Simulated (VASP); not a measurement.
# CaO in VASP: relaxation of the atoms with PBE

Aim: the relaxation of the atoms of CaO with PBE.

Everything below comes from runs of VASP 6.6.1. Logs are shortened: lines on timing, memory, paths and dates and some standing lists are left out, and cuts for length are marked.

## 1. The slab as given

The cell holds a slab with vacuum, 10 atoms: a = 3.421 Å, b = 4.838 Å, c = 11.842 Å, α = 90.00°, β = 90.00°, γ = 90.00°.

The cell was built by a generator and needn't be a form met in nature.

## 2. Relaxation of the atoms, PBE

The input, INCAR:

```
SYSTEM = CaO
PREC = Accurate ; ENCUT = 520
EDIFF = 1E-6 ; ISMEAR = 0
SIGMA = 0.03 ; LREAL = .False.
LASPH = .True. ; NELM = 120
ALGO = Normal ; ISIF = 2
LWAVE = .False. ; LCHARG = .False.
LDIPOL = .True. ; IDIPOL = 3
DIPOL = 0.5 0.5 0.500 ; GGA = PE
IBRION = 2 ; NSW = 90
EDIFFG = -0.01 ; KPAR = 4
```

The input, KPOINTS:

```
Automatic mesh
0
Gamma
  8 5 1
  0 0 0
```

The input, POSCAR:

```
CaO
1.0
    3.4209260200      0.0000000000      0.0000000000
    0.0000000000      4.8379200000      0.0000000000
    0.0000000000      0.0000000000     11.8418107500
Ca O
5 5
Direct
    0.0000000000      0.0000000000      0.2111163600
    0.5000000000      0.5000000000      0.3555603200
    0.0000000000      0.0000000000      0.5000042700
    0.5000000000      0.5000000000      0.6444482300
    0.0000000000      0.0000000000      0.7888836400
    0.0000000000      0.5000000000      0.2111163600
    0.5000000000      0.0000000000      0.3555603200
    0.0000000000      0.5000000000      0.5000042700
    0.5000000000      0.0000000000      0.6444482300
    0.0000000000      0.5000000000      0.7888836400
```

Potentials or basis: VASP PAW PBE potentials, release 64 (Ca_sv, O).

Run with:

```
> cat potpaw_PBE.64/Ca_sv/POTCAR potpaw_PBE.64/O/POTCAR > POTCAR
> mpirun -np 4 vasp_std > vasp.out
```

OUTCAR:

```text
SYSTEM = CaO
   PREC = Accurate
   ENCUT = 520
   EDIFF = 1E-6
   ISMEAR = 0
   LREAL = .False.
   LASPH = .True.
   NELM = 120
   ISIF = 2
   GGA = PE
   IBRION = 2
   NSW = 90
   EDIFFG = -0.01

 ion  position               nearest neighbor table
   1  0.000  0.000  0.211-   6 2.42   6 2.42   7 2.42   7 2.42
   2  0.500  0.500  0.356-   7 2.42   7 2.42   8 2.42   8 2.42   6 2.42   6 2.42
   3  0.000  0.000  0.500-   8 2.42   8 2.42   7 2.42   7 2.42   9 2.42   9 2.42
   4  0.500  0.500  0.644-  10 2.42  10 2.42   9 2.42   9 2.42   8 2.42   8 2.42
   5  0.000  0.000  0.789-   9 2.42   9 2.42  10 2.42  10 2.42
   6  0.000  0.500  0.211-   1 2.42   1 2.42   2 2.42   2 2.42
   7  0.500  0.000  0.356-   2 2.42   2 2.42   3 2.42   3 2.42   1 2.42   1 2.42
   8  0.000  0.500  0.500-   3 2.42   3 2.42   2 2.42   2 2.42   4 2.42   4 2.42
   9  0.500  0.000  0.644-   5 2.42   5 2.42   4 2.42   4 2.42   3 2.42   3 2.42
  10  0.000  0.500  0.789-   4 2.42   4 2.42   5 2.42   5 2.42

  LATTYP: Found a simple orthorhombic cell.
 ALAT       =     3.4209260200
 B/A-ratio  =     1.4142135702
 C/A-ratio  =     3.4615804846

  Lattice vectors:

 A1 = (   3.4209260200,   0.0000000000,   0.0000000000)
 A2 = (   0.0000000000,   4.8379200000,   0.0000000000)
 A3 = (   0.0000000000,   0.0000000000,  11.8418107500)

Analysis of symmetry for initial positions (statically):
=====================================================================
 Subroutine PRICEL returns:
 Original cell was already a primitive cell.

 Routine SETGRP: Setting up the symmetry group for a
 simple orthorhombic supercell.

 Subroutine GETGRP returns: Found  8 space group operations
 (whereof  8 operations were pure point group operations)
 out of a pool of  8 trial point group operations.

The static configuration has the point symmetry D_2h.

Analysis of symmetry for dynamics (positions and initial velocities):
=====================================================================
 Subroutine PRICEL returns:
 Original cell was already a primitive cell.

 Routine SETGRP: Setting up the symmetry group for a
 simple orthorhombic supercell.

 Subroutine GETGRP returns: Found  8 space group operations
 (whereof  8 operations were pure point group operations)
 out of a pool of  8 trial point group operations.

The dynamic configuration has the point symmetry D_2h.

 Subroutine INISYM returns: Found  8 space group operations
 (whereof  8 operations are pure point group operations),
 and found     1 'primitive' translations

----------------------------------------------------------------------------------------

                                     Primitive cell

  volume of cell :     195.9839

  direct lattice vectors                    reciprocal lattice vectors
     3.420926020  0.000000000  0.000000000     0.292318511  0.000000000  0.000000000
     0.000000000  4.837920000  0.000000000     0.000000000  0.206700400  0.000000000
     0.000000000  0.000000000 11.841810750     0.000000000  0.000000000  0.084446545

  length of vectors
     3.420926020  4.837920000 11.841810750     0.292318511  0.206700400  0.084446545

  position of ions in fractional coordinates (direct lattice)
     0.000000000  0.000000000  0.211116360
     0.500000000  0.500000000  0.355560320
     0.000000000  0.000000000  0.500004270
     0.500000000  0.500000000  0.644448230
     0.000000000  0.000000000  0.788883640
     0.000000000  0.500000000  0.211116360
     0.500000000  0.000000000  0.355560320
     0.000000000  0.500000000  0.500004270
     0.500000000  0.000000000  0.644448230
     0.000000000  0.500000000  0.788883640

  ion indices of the primitive-cell ions
   primitive index   ion index
                 1           1
                 2           2
                 3           3
                 4           4
                 5           5
                 6           6
                 7           7
                 8           8
                 9           9
[... 31 lines left out ...]
  0.125000  0.000000  0.000000      2.000000
  0.250000  0.000000  0.000000      2.000000
  0.375000  0.000000  0.000000      2.000000
  0.500000  0.000000  0.000000      1.000000
  0.000000  0.200000  0.000000      2.000000
  0.125000  0.200000  0.000000      4.000000
  0.250000  0.200000  0.000000      4.000000
  0.375000  0.200000  0.000000      4.000000
  0.500000  0.200000  0.000000      2.000000
  0.000000  0.400000  0.000000      2.000000
  0.125000  0.400000  0.000000      4.000000
  0.250000  0.400000  0.000000      4.000000
  0.375000  0.400000  0.000000      4.000000
  0.500000  0.400000  0.000000      2.000000
   k-points           NKPTS =     15   k-points in BZ     NKDIM =     15   number of bands    NBANDS=     48
   number of dos      NEDOS =    301   number of ions     NIONS =     10
   total plane-waves  NPLWV =  90720
   dimension x,y,z NGX =    28 NGY =   36 NGZ =   90
   dimension x,y,z NGXF=    56 NGYF=   72 NGZF=  180
   ions per type =               5   5
   NGX,Y,Z   is equivalent  to a cutoff of  13.61, 12.37, 12.64 a.u.
   NGXF,Y,Z  is equivalent  to a cutoff of  27.21, 24.74, 25.27 a.u.
 SYSTEM =  CaO
   PREC   = accura    normal or accurate (medium, high low for compatibility)
   ISTART =      0    job   : 0-new  1-cont  2-samecut
   ICHARG =      2    charge: 1-file 2-atom 10-const
   ISPIN  =      1    spin polarized calculation?
   LNONCOLLINEAR =      F non collinear calculations
   LSORBIT =      F    spin-orbit coupling
   LASPH  =      T    aspherical Exc in radial PAW
   ENCUT  =  520.0 eV  38.22 Ry    6.18 a.u.   6.36  9.00 22.02*2*pi/ulx,y,z
   NELM   =    120;   NELMIN=  2; NELMDL= -5     # of ELM steps
   EDIFF  = 0.1E-05   stopping-criterion for ELM
   LREAL  =      F    real-space projection
   EDIFFG = -.1E-01   stopping-criterion for IOM
   NSW    =     90    number of steps for IOM
   IBRION =      2    ionic relax: 0-MD 1-quasi-New 2-CG
   NFREE  =      1    steps in history (QN), initial steepest desc. (CG)
   ISIF   =      2    stress and relaxation
   ISYM   =      2    0-nonsym 1-usesym 2-fastsym
   POTIM  = 0.5000    time-step for ionic-motion
   TEBEG  =    0.0;   TEEND  =   0.0 temperature during run
   PSTRESS=    0.0 pullay stress
   NELECT =      80.0000    total number of electrons
   NUPDOWN=      -1.0000    fix difference up-down
   EMIN   =  10.00;   EMAX   =-10.00  energy-range for DOS
   EFERMI =   0.00;   METHOD = LEGACY
   ISMEAR =     0;   SIGMA  =   0.03  broadening in eV -4-tet -1-fermi 0-gaus
   EFERMI_NEDOS =   21; number of points for ismear=-14 and -15
   IALGO  =     38    algorithm
   IMIX   =      4    mixing-type and parameters
     AMIX     =   0.40;   BMIX     =  1.00
     AMIX_MAG =   1.60;   BMIX_MAG =  1.00
  volume/ion in A,a.u.               =      19.60       132.26
  Fermi-wavevector in a.u.,A,eV,Ry     =   1.214408  2.294899 20.065697  1.474787
  Thomas-Fermi vector in A             =   2.349829
   LORBIT       =      0    0 simple, 1 ext, 2 COOP (PROOUT), +10 PAW based schemes
   GGA     = PE    functional components
   LHFCALC =     F    Hartree Fock is set to
   AEXX    =    0.0000 exact exchange contribution
   IVDW    =     0    specifies the selected vdW correction
   LEPSILON=     F    determine dielectric tensor
   LRPA    =     F    only Hartree local field effects (RPA)
 conjugate gradient relaxation of ions
 non-spin polarized calculation
 Gauss-broadening in eV      SIGMA  =   0.03
  energy-cutoff  :      520.00
  volume of cell :      195.98
 maximum number of plane-waves:      5302
 NGX is ok and might be reduce to    28
   NGX = 13   NGY = 17   NGZ = 45

--------------------------------------- Ionic step        1  -------------------------------------------

 number of electron      79.9999970 magnetization

 Free energy of the ion-electron system (eV)
  ---------------------------------------------------
  entropy T*S    EENTRO =        -0.00000000
  ext. energy  EPLUGINS =         0.00000000
  ---------------------------------------------------
  free energy    TOTEN  =       -60.55378441 eV

  energy without entropy =      -60.55378441  energy(sigma->0) =      -60.55378441

------------------------ aborting loop because EDIFF is reached ----------------------------------------

  FORCE on cell =-STRESS in cart. coord.  units (eV):
  Direction    XX          YY          ZZ          XY          YZ          ZX
  --------------------------------------------------------------------------------------
  -------------------------------------------------------------------------------------
  Total        2.5793096    -11.3212845     -3.7021444      0.0000000      0.0000000      0.0000000
  in kB       21.0859698    -92.5519993    -30.2651932      0.0000000      0.0000000      0.0000000
  external PRESSURE =     -33.9104076 kB  Pullay stress =       0.0000000 kB
[... 113 lines left out ...]
  FREE ENERGIE OF THE ION-ELECTRON SYSTEM (eV)
  ---------------------------------------------------
  free  energy   TOTEN  =       -60.8481675525 eV

  energy  without entropy=      -60.8481675525  energy(sigma->0) =      -60.84816755

[... ionic steps 4 to 10 ...]

--------------------------------------- Ionic step       11  -------------------------------------------

 number of electron      79.9999973 magnetization

------------------------ aborting loop because EDIFF is reached ----------------------------------------
[... 83 lines left out ...]
--------------------------------------- Ionic step       13  -------------------------------------------

 number of electron      79.9999972 magnetization

 dipolmoment           0.000000      0.000000     -0.001933 electrons x Angstroem

 Free energy of the ion-electron system (eV)
  ---------------------------------------------------
  entropy T*S    EENTRO =        -0.00000000
  ext. energy  EPLUGINS =         0.00000000
  ---------------------------------------------------
  free energy    TOTEN  =       -60.86839701 eV

  energy without entropy =      -60.86839701  energy(sigma->0) =      -60.86839701

 E-fermi :   1.3982     XC(G=0):  -8.2932

 val. band max:        1.1767254164   @ k =   0.0000   0.0000   0.0000
 cond. band min:       2.6415575827   @ k =   0.0000   0.0000   0.0000
 fundamental gap:      1.4648321662
 Fermi energy:         1.3981882124

 k-point     1 :       0.0000    0.0000    0.0000
  band No.  band energies     occupation
      1     -38.3144      2.00000
      2     -38.2941      2.00000
      3     -37.7287      2.00000
      4     -36.5264      2.00000
      5     -36.5095      2.00000
      6     -19.7287      2.00000
[... 754 lines left out ...]
     47       6.6042      0.00000
     48       6.8409      0.00000

------------------------ aborting loop because EDIFF is reached ----------------------------------------

 vacuum level on the upper side and lower side of the slab       (xc-potential included)        -1.623        -1.603

  FORCE on cell =-STRESS in cart. coord.  units (eV):
  Direction    XX          YY          ZZ          XY          YZ          ZX
  --------------------------------------------------------------------------------------
  -------------------------------------------------------------------------------------
  Total        4.9467800     -8.5769371      0.7305852      0.0000000      0.0000000      0.0000000
  in kB       40.4401446    -70.1168387      5.9725662      0.0000000      0.0000000      0.0000000
  external PRESSURE =      -7.9013760 kB  Pullay stress =       0.0000000 kB
[... 25 lines left out ...]
  FREE ENERGIE OF THE ION-ELECTRON SYSTEM (eV)
  ---------------------------------------------------
  free  energy   TOTEN  =       -60.8683970097 eV

  energy  without entropy=      -60.8683970097  energy(sigma->0) =      -60.86839701

 reached required accuracy - stopping structural energy minimisation

 vacuum level on the upper side and lower side of the slab         3.004         3.025
```

Run time: 4 min. Hardware: 4 MPI ranks of Intel Xeon Platinum 8488C (Sapphire Rapids), shared host; peak memory 0.36 GiB.

What came out:

- Free energy: -60.8684 eV
- Energy gained by relaxing: 31.5 meV/atom
- Ionic steps: 13
- Largest force after relaxing: 0.009 eV/Å
- Band gap on the k mesh: 1.46 eV, direct

Forces on the atoms (eV/Å):
```
Ca   0.000  0.000  0.009
Ca   0.000  0.000  0.000
Ca   0.000  0.000  0.000
Ca   0.000  0.000  0.000
Ca   0.000  0.000 -0.009
O    0.000  0.000 -0.007
O    0.000  0.000 -0.005
O    0.000  0.000  0.000
O    0.000  0.000  0.005
O    0.000  0.000  0.007
```

Step by step:
```
step  energy change (eV)  largest force (eV/Å)  pressure (GPa)
   1              0.0000                0.9175           -3.39
   2             -0.1898                0.5182           -2.78
   3             -0.2944                0.2711           -1.50
   4             -0.3032                0.1533           -1.34
   5             -0.3040                0.1702           -1.27
   6             -0.3093                0.1001           -1.19
   7             -0.3109                0.1077           -1.09
   8             -0.3109                0.0923           -1.11
   9             -0.3128                0.0669           -1.02
  10             -0.3145                0.0366           -0.79
  11             -0.3145                0.0330           -0.81
  12             -0.3146                0.0231           -0.77
  13             -0.3146                0.0092           -0.79
```

Final structure:
```
CELL_PARAMETERS angstrom
3.42093 0.00000 0.00000
0.00000 4.83792 0.00000
0.00000 0.00000 11.84181
ATOMIC_POSITIONS crystal
Ca 0.00000 0.00000 0.22133
Ca 0.50000 0.50000 0.35068
Ca 0.00000 0.00000 0.50000
Ca 0.50000 0.50000 0.64933
Ca 0.00000 0.00000 0.77867
O 0.00000 0.50000 0.22304
O 0.50000 0.00000 0.35019
O 0.00000 0.50000 0.50000
O 0.50000 0.00000 0.64982
O 0.00000 0.50000 0.77696
```

Follow-up:

There is a warning in the output of the VASP run above:

```
The minimum charge density times volume of the cell along the axis
of the dipole correction is larger 1E-1, which could mean that your
workfunction is not accurate as there is no field free region in
your cell. Please consider either increasing the size of your cell
along the dipole correction (vacuum dimension) or perhaps
increasing the precision of your calculation.
```

The vacuum is too thin. The density hasn't died away where the dipole correction puts its step in the potential, so the correction isn't reliable.

The run was repeated with 8 Å more vacuum around the slab, and nothing else changed.

The warning no longer appears.

|  | first run | second run |
| --- | --- | --- |
| dipole moment along the normal (e·Å) | -0.002 | -0.002 |
| gap on the k mesh (eV) | 1.46 | 1.97 |
| energy per atom, σ → 0 (eV) | -6.0868 | -6.0931 |

With the change the gap rises by 0.51 eV and the energy per atom falls by 0.0063 eV. As far as this setting goes, the second run's values are the better ones. The other settings are as before, and weren't tested.

Both runs used VASP 6.6.1, the later one in a build with local bug fixes that don't change this comparison. The second took 47 min on one core of an Intel Xeon Platinum 8375C, on a shared host.
